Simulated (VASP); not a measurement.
## CaMn2Bi2: input slips in a magnetic run and what they do

Some runs on the magnet CaMn2Bi2 get a fault in the input on purpose. Which of them show, and how? The starting structure is a computed structure from the Materials Project. The reference starts from ferromagnetic moments.

Calculated with VASP 6.6.1; Kohn-Sham DFT with plane waves and PAW; PBEsol.

### 1. Starting point

The structure is trigonal, space group P-3m1 (No. 164). Conventional cell: a = 4.626 Å, b = 4.626 Å, c = 7.729 Å, α = 90.00°, β = 90.00°, γ = 120.00°. Bi has 4 Mn at 2.86 to 2.87 Å and 3 Ca at 3.29 Å nearest. Nearest to Mn lie 4 Bi at 2.86 to 2.87 Å. Nearest to Ca lie 6 Bi at 3.29 Å. Farther neighbours are not listed.

### 2. Reference run

Input file INCAR:

```
SYSTEM = CaMn2Bi2
PREC = Accurate
ENCUT = 400
EDIFF = 1E-06
NELM = 150
ISMEAR = 1
SIGMA = 0.1
LREAL = .FALSE.
ALGO = Normal
GGA = PS
NBANDS = 43
ISPIN = 2
MAGMOM = 0 0 4 4 0
LMAXMIX = 4
LORBIT = 11
LWAVE = .FALSE.
LCHARG = .FALSE.
KPAR = 4
```

Input file POSCAR:

```
CaMn2Bi2
1.0
    4.6263818529      0.0000000000      0.0000000000
   -2.3131909265      4.0065642123      0.0000000000
    0.0000000000      0.0000000000      7.7287920000
Bi Mn Ca
2 2 1
Direct
    0.3333333333      0.6666666667      0.7511910000
    0.6666666667      0.3333333333      0.2488090000
    0.3333333333      0.6666666667      0.3792650000
    0.6666666667      0.3333333333      0.6207350000
    0.0000000000      0.0000000000      0.0000000000
```

Input file KPOINTS:

```
Automatic mesh
0
Gamma
8 8 4
0 0 0
```

Potentials, in the order of the species: Bi_d, Mn_pv and Ca_sv (PBE family, release 64).

Launch:

```bash
$ mpirun -np 4 vasp_std
```

Output:

```text
[banner, memory and clock lines left out]
running    4 mpi-ranks, on    1 nodes
 distrk:  each k-point on    1 cores,    4 groups
 distr:  one band on    1 cores,    1 groups

 POSCAR found type information on POSCAR BiMnCa
 POSCAR found :  3 types and       5 ions
|                                                                             |
|               ----> ADVICE to this user running VASP <----                  |
|                                                                             |
|     You enforced a specific xc type in the INCAR file but a different       |
|     [... a line on the potential file left out ...]
|     I HOPE YOU KNOW WHAT YOU ARE DOING!                                     |
|                                                                             |

 LDA part: xc-table for (Slater+PW92), standard interpolation
 POSCAR, INCAR and KPOINTS ok, starting setup
 FFT: planning ... GRIDC
 FFT: planning ... GRID_SOFT
 FFT: planning ... GRID
 WAVECAR not read
 entering main loop
       N       E                     dE             d eps       ncg     rms          rms(c)
DAV:   1     0.720763317892E+03    0.72076E+03   -0.31444E+04  6068   0.151E+03
DAV:   2     0.352444364427E+02   -0.68552E+03   -0.66758E+03  6048   0.474E+02
DAV:   3    -0.283160358276E+02   -0.63560E+02   -0.61782E+02  6999   0.161E+02
DAV:   4    -0.317041245409E+02   -0.33881E+01   -0.33458E+01  9098   0.354E+01
DAV:   5    -0.318988564569E+02   -0.19473E+00   -0.19400E+00  9780   0.658E+00    0.133E+01
DAV:   6    -0.333300389693E+02   -0.14312E+01   -0.51677E+01  7632   0.382E+01    0.267E+01
DAV:   7    -0.291927242043E+02    0.41373E+01   -0.18992E+01  7153   0.274E+01    0.812E+00
DAV:   8    -0.295001612870E+02   -0.30744E+00   -0.14193E+00  7330   0.505E+00    0.501E+00
DAV:   9    -0.293531453556E+02    0.14702E+00   -0.13241E+00  7336   0.919E+00    0.348E+00
DAV:  10    -0.294380897496E+02   -0.84944E-01   -0.22364E-01  7155   0.274E+00    0.203E+00
DAV:  11    -0.294504286947E+02   -0.12339E-01   -0.59961E-02  7613   0.172E+00    0.491E-01
DAV:  12    -0.294519555770E+02   -0.15269E-02   -0.88443E-03  8546   0.406E-01    0.216E-01
DAV:  13    -0.294520271617E+02   -0.71585E-04   -0.12964E-03  7170   0.206E-01    0.630E-02
DAV:  14    -0.294520705470E+02   -0.43385E-04   -0.23530E-04  8612   0.110E-01    0.351E-02
DAV:  15    -0.294520835258E+02   -0.12979E-04   -0.24487E-05  8667   0.303E-02    0.152E-02
DAV:  16    -0.294520853797E+02   -0.18539E-05   -0.55240E-06  6428   0.160E-02    0.486E-03
DAV:  17    -0.294520850340E+02    0.34574E-06   -0.88621E-07  3964   0.604E-03
   1 F= -.29452085E+02 E0= -.29452585E+02  d E =0.150013E-02  mag=     9.1993
```

The job ended after 2.1 min (4 MPI ranks of Intel Xeon Platinum 8488C (Sapphire Rapids), shared host; peak memory 1.5 GiB; 7.6 min of CPU time).

Lines that name or quote the potential files are left out of all logs, and their timing lines are given in words.

From OUTCAR (step 2):

```text
ion  position               nearest neighbor table
   1  0.333  0.667  0.751-   4 2.86   4 2.86   4 2.86   3 2.87   5 3.29   5 3.29   5 3.29
   2  0.667  0.333  0.249-   3 2.86   3 2.86   3 2.86   4 2.87   5 3.29   5 3.29   5 3.29
   3  0.333  0.667  0.379-   2 2.86   2 2.86   2 2.86   1 2.87
   4  0.667  0.333  0.621-   1 2.86   1 2.86   1 2.86   2 2.87
   5  0.000  0.000  0.000-   1 3.29   2 3.29   2 3.29   1 3.29   2 3.29   1 3.29

  LATTYP: Found a hexagonal cell.
 ALAT       =     4.6263818529
 C/A-ratio  =     1.6705910246

 Subroutine GETGRP returns: Found 12 space group operations
 (whereof 12 operations were pure point group operations)

The static configuration has the point symmetry D_3d.

 Found     35 irreducible k-points:

   k-points           NKPTS =     35   k-points in BZ     NKDIM =     35   number of bands    NBANDS=     43

   dimension x,y,z NGX =    30 NGY =   30 NGZ =   50
   dimension x,y,z NGXF=    60 NGYF=   60 NGZF=  100

   ENCUT  =  400.0 eV  29.40 Ry    5.42 a.u.   7.54  7.54 12.60*2*pi/ulx,y,z

   NELECT =      66.0000    total number of electrons

 k-points in reciprocal lattice and weights: Automatic mesh
   0.00000000  0.00000000  0.00000000       0.004
   0.12500000 -0.00000000  0.00000000       0.023
   0.25000000 -0.00000000  0.00000000       0.023
   0.37500000  0.00000000  0.00000000       0.023
   0.50000000 -0.00000000  0.00000000       0.012
   0.12500000  0.12500000  0.00000000       0.023
   0.25000000  0.12500000  0.00000000       0.047
   0.37500000  0.12500000  0.00000000       0.047
   0.25000000  0.25000000  0.00000000       0.023
[...]
0.25000000  0.25000000  0.50000000       0.023
   0.37500000  0.25000000  0.50000000       0.023

 average (electrostatic) potential at core
       1-104.9811       2-104.9811       3 -69.8723       4 -69.8723       5 -45.1820

 E-fermi :   5.0533

 spin component 1
 k-point     1 :       0.0000    0.0000    0.0000
  band No.  band energies     occupation
    ...
     31       2.2773      1.00000
     32       2.3551      1.00000
     33       2.3551      1.00000
     34       4.7522      1.00009
     35       4.7522      1.00009
     36       5.6013     -0.00000
     37       5.7196     -0.00000
     38       6.2192     -0.00000
     39       6.2192     -0.00000
     40       6.6241     -0.00000
    ...

 k-point     2 :       0.1250   -0.0000    0.0000
  band No.  band energies     occupation
    ...
     32       2.3427      1.00000
     33       2.3684      1.00000
     34       3.9240      1.00000
     35       4.5964      1.00000
     36       4.6264      1.00000
     37       5.7691     -0.00000
     38       5.8207     -0.00000
     39       6.5561     -0.00000
     40       6.9190     -0.00000
     41       7.3894      0.00000
    ...

 k-point     3 :       0.2500   -0.0000    0.0000
  band No.  band energies     occupation
    ...
     33       2.3500      1.00000
     34       2.9856      1.00000
     35       3.6003      1.00000
     36       4.1956      1.00000
     37       4.9899      0.93431
     38       5.2853     -0.00249
     39       6.8321     -0.00000
     40       6.9440     -0.00000
     41       8.0150      0.00000
     42       8.0859      0.00000
    ...

 k-point     4 :       0.3750    0.0000    0.0000
  band No.  band energies     occupation
    ...
     34       2.6578      1.00000
     35       3.0150      1.00000
     36       3.7500      1.00000
     37       4.1344      1.00000
     38       4.9514      1.02691
     39       6.5372     -0.00000
     40       7.3157      0.00000
     41       8.0857      0.00000
     42       8.2745      0.00000
     43       8.4163      0.00000

 k-point     5 :       0.5000   -0.0000    0.0000
  band No.  band energies     occupation
    ...
     34       2.7305      1.00000
     35       2.9485      1.00000
     36       3.5390      1.00000
     37       3.6024      1.00000
     38       4.8429      1.00565
     39       6.4081     -0.00000
     40       7.5041      0.00000
     41       7.8256      0.00000
     42       8.4689      0.00000
     43       8.4843      0.00000

 k-point     6 :       0.1250    0.1250    0.0000
  band No.  band energies     occupation
    ...
     33       2.3685      1.00000
     34       3.2402      1.00000
     35       3.8024      1.00000
     36       4.2249      1.00000
     37       5.0293      0.69636
     38       5.5712     -0.00000
     39       6.7783     -0.00000
     40       7.4552      0.00000
     41       7.6607      0.00000
     42       7.9542      0.00000
    ...

  Total       -2.3616040     -2.3616040     -2.4044800      0.0000000      0.0000000      0.0000000
  in kB      -26.4114629    -26.4114629    -26.8909748      0.0000000      0.0000000      0.0000000
  external PRESSURE =     -26.5713002 kB  Pullay stress =       0.0000000 kB

  energy-cutoff  :      400.00
  volume of cell :      143.26
      direct lattice vectors                 reciprocal lattice vectors
     4.626381853  0.000000000  0.000000000     0.216151635  0.124795204  0.000000000
    -2.313190926  4.006564212  0.000000000     0.000000000  0.249590409  0.000000000
     0.000000000  0.000000000  7.728792000     0.000000000  0.000000000  0.129386326

 POSITION                                       TOTAL-FORCE (eV/Angst)
 -----------------------------------------------------------------------------------
     -0.00000      2.67104      5.80580         0.000000      0.000000     -0.154210
      2.31319      1.33552      1.92299        -0.000000     -0.000000      0.154210
     -0.00000      2.67104      2.93126         0.000000     -0.000000      0.024727
      2.31319      1.33552      4.79753        -0.000000      0.000000     -0.024727
      0.00000      0.00000      0.00000         0.000000      0.000000      0.000000
 -----------------------------------------------------------------------------------
    total drift:                               -0.000000      0.000000     -0.000000

  FREE ENERGIE OF THE ION-ELECTRON SYSTEM (eV)
  ---------------------------------------------------
  free  energy   TOTEN  =       -29.4520850340 eV

  energy  without entropy=      -29.4535851667  energy(sigma->0) =      -29.45258508

 total charge
# of ion       s       p       d       tot
------------------------------------------
    1        1.429   1.681   9.892  13.002
    2        1.429   1.681   9.892  13.002
    3        0.268   6.169   4.915  11.352
    4        0.268   6.169   4.915  11.352
    5        2.037   5.834   0.237   8.108
--------------------------------------------------
tot          5.431  21.533  29.853  56.817

 magnetization (x)
# of ion       s       p       d       tot
------------------------------------------
    1        0.008  -0.038   0.015  -0.015
    2        0.008  -0.038   0.015  -0.015
    3        0.048   0.045   4.027   4.120
    4        0.048   0.045   4.027   4.120
    5        0.005   0.001   0.042   0.049
--------------------------------------------------
tot          0.118   0.015   8.126   8.258

[... 6 further parts left out ...]
```

Another run with the same input but another start ends lower by 99 meV an atom, with moments of up to 4.0 μB that cancel in the cell; so the state that PBEsol gives here isn't the lowest.

Experiment finds antiferromagnetic order in this phase (below 150 K, arxiv:1907.07203), so this ferromagnetic run describes another state. The run shows no gap at this level; if that holds and bands cross the Fermi level widely, this k-mesh is coarse for it. The PAW data sets were made with PBE, which is usual practice but a small mismatch for other functionals. At this level the cell is under a tension of 2.7 GPa, so at these settings it is away from equilibrium.

Reference: the moments inside the Mn spheres have a mean size of 4.12 μB, and the cell carries 9.20 μB, with no gap.

### 3. Run with a list of starting moments that is one short

A slip made on purpose: a list of starting moments that is one short. Against step 2 the input has MAGMOM = 1 1 1 1 (also changed: NELM).

INCAR: that of step 2 with these lines changed.

```diff
@@ -4,3 +4,3 @@
 EDIFF = 1E-06
-NELM = 150
+NELM = 60
 ISMEAR = 1
@@ -12,3 +12,3 @@
 ISPIN = 2
-MAGMOM = 0 0 4 4 0
+MAGMOM = 1 1 1 1
 LMAXMIX = 4
```

POSCAR is that of step 2.

KPOINTS is that of step 2.

Launch:

```bash
$ mpirun -np 4 vasp_std
```

Output:

```text
running    4 mpi-ranks, on    1 nodes
[...]
-----------------------------------------------------------------------------
|                                                                             |
|     EEEEEEE  RRRRRR   RRRRRR   OOOOOOO  RRRRRR      ###     ###     ###     |
|     E        R     R  R     R  O     O  R     R     ###     ###     ###     |
|     E        R     R  R     R  O     O  R     R     ###     ###     ###     |
|     EEEEE    RRRRRR   RRRRRR   O     O  RRRRRR       #       #       #      |
|     E        R   R    R   R    O     O  R   R                               |
|     E        R    R   R    R   O     O  R    R      ###     ###     ###     |
|     EEEEEEE  R     R  R     R  OOOOOOO  R     R     ###     ###     ###     |
|                                                                             |
|     ERROR: You have set 4 value(s) for MAGMOM; however for                  |
|     spin-polarized calculations (ISPIN=2), MAGMOM has to be a list of       |
|     NIONS values. NIONS=5 in your calculation.                              |
|                                                                             |
|       ---->  I REFUSE TO CONTINUE WITH THIS SICK JOB ... BYE!!! <----       |
|                                                                             |
 -----------------------------------------------------------------------------

1
1
1
1
```

Wall time 9 s (4 MPI ranks).

VASP stopped with this message: “ERROR: You have set 4 value(s) for MAGMOM; however for spin-polarized calculations (ISPIN=2), MAGMOM has to be a list of NIONS values. NIONS=5 in your calculation”.

### 4. Run with starting moments of zero

A slip made on purpose: starting moments of zero. Against step 2 the input has MAGMOM = 0 0 0 0 0 (also changed: NELM).

INCAR: that of step 3 with these lines changed.

```diff
@@ -12,3 +12,3 @@
 ISPIN = 2
-MAGMOM = 1 1 1 1
+MAGMOM = 0 0 0 0 0
 LMAXMIX = 4
```

POSCAR is that of step 3.

KPOINTS is that of step 3.

Launch:

```bash
$ mpirun -np 4 vasp_std
```

Output:

```text
[banner, memory and clock lines left out]
running    4 mpi-ranks, on    1 nodes
[...]
[... a notice as in an earlier step ...]

 LDA part: xc-table for (Slater+PW92), standard interpolation
 POSCAR, INCAR and KPOINTS ok, starting setup
[...]
entering main loop
       N       E                     dE             d eps       ncg     rms          rms(c)
DAV:   1     0.717795022636E+03    0.71780E+03   -0.31272E+04  6084   0.150E+03
DAV:   2     0.367858204449E+02   -0.68101E+03   -0.66364E+03  6048   0.472E+02
DAV:   3    -0.261655456187E+02   -0.62951E+02   -0.60401E+02  7081   0.160E+02
DAV:   4    -0.296167577195E+02   -0.34512E+01   -0.33612E+01  8994   0.354E+01
[...]
DAV:  19    -0.261846402523E+02   -0.27786E-04   -0.65752E-06  5263   0.189E-02    0.635E-03
DAV:  20    -0.261846415085E+02   -0.12563E-05   -0.22597E-06  3535   0.673E-03    0.465E-03
DAV:  21    -0.261846411308E+02    0.37771E-06   -0.35233E-07  3529   0.416E-03
   1 F= -.26184641E+02 E0= -.26182770E+02  d E =-.561372E-02  mag=    -0.0000
```

The job ended after 3.1 min (4 MPI ranks; peak memory 1.6 GiB; 11 min of CPU time).

From OUTCAR (step 4):

```text
  Total      -10.3743832    -10.3743832    -11.4220417      0.0000000      0.0000000      0.0000000
  in kB     -116.0239548   -116.0239548   -127.7406499      0.0000000      0.0000000      0.0000000
  external PRESSURE =    -119.9295198 kB  Pullay stress =       0.0000000 kB

 POSITION                                       TOTAL-FORCE (eV/Angst)
 -----------------------------------------------------------------------------------
     -0.00000      2.67104      5.80580         0.000000     -0.000000     -1.727102
      2.31319      1.33552      1.92299        -0.000000      0.000000      1.727102
     -0.00000      2.67104      2.93126         0.000000     -0.000000      0.884468
      2.31319      1.33552      4.79753        -0.000000      0.000000     -0.884468
      0.00000      0.00000      0.00000         0.000000      0.000000      0.000000
 -----------------------------------------------------------------------------------
    total drift:                               -0.000000      0.000000      0.000000

  FREE ENERGIE OF THE ION-ELECTRON SYSTEM (eV)
  ---------------------------------------------------
  free  energy   TOTEN  =       -26.1846411308 eV

  energy  without entropy=      -26.1790274118  energy(sigma->0) =      -26.18276989

 magnetization (x)
# of ion       s       p       d       tot
------------------------------------------
    1       -0.000   0.000  -0.000   0.000
    2       -0.000   0.000  -0.000   0.000
    3       -0.000  -0.000   0.000   0.000
    4       -0.000  -0.000   0.000   0.000
    5       -0.000  -0.000  -0.000  -0.000
--------------------------------------------------
tot         -0.000   0.000   0.000   0.001

[... 2 parts as in an earlier step ...]

[... 1 further part left out ...]
[key lines of the parts left out:]
E-fermi :   4.6129
```

Starting moments of zero: the moments inside the Mn spheres have a mean size of 0.00 μB, and the cell carries 0.00 μB, with no gap.

### 5. Run with a total moment fixed by a leftover tag

A slip made on purpose: a total moment fixed by a leftover tag. Against step 2 the input has NUPDOWN = 0 (also changed: NELM).

INCAR: that of step 4 with these lines changed.

```diff
@@ -12,3 +12,3 @@
 ISPIN = 2
-MAGMOM = 0 0 0 0 0
+MAGMOM = 0 0 4 4 0
 LMAXMIX = 4
@@ -18 +18,2 @@
 KPAR = 4
+NUPDOWN = 0
```

POSCAR is that of step 4.

KPOINTS is that of step 4.

Launch:

```bash
$ mpirun -np 4 vasp_std
```

Output:

```text
[... set-up lines as in an earlier step ...]
 entering main loop
       N       E                     dE             d eps       ncg     rms          rms(c)
DAV:   1     0.723429630069E+03    0.72343E+03   -0.31444E+04  6068   0.151E+03
DAV:   2     0.413980343495E+02   -0.68203E+03   -0.66486E+03  6048   0.473E+02
DAV:   3    -0.216674058434E+02   -0.63065E+02   -0.60491E+02  6999   0.160E+02
DAV:   4    -0.253965871038E+02   -0.37292E+01   -0.36143E+01  9098   0.359E+01
[...]
DAV:  21    -0.262329300797E+02   -0.56750E-05   -0.31416E-06  4561   0.725E-03    0.268E-03
DAV:  22    -0.262329312581E+02   -0.11785E-05   -0.52859E-07  3505   0.399E-03    0.123E-03
DAV:  23    -0.262329313852E+02   -0.12706E-06   -0.28508E-07  3472   0.253E-03
   1 F= -.26232931E+02 E0= -.26230153E+02  d E =-.833623E-02  mag=    -0.0000
```

Wall time 3 min (4 MPI ranks); peak memory 1.5 GiB.

[end of part 1 of 2]

[Lines on the potential files, build, host, timing and source positions are cut from VASP's logs without a mark.]

[Logs are printed without paths, hosts, clocks, repeated set-up lines and the standing remarks that a program may print on its own settings, such as how far it seeks lower states.]

[Hosts, paths, dates, database ids (printed as entryN), source tags and the programs' standing remarks are cut or masked in the printed files.]
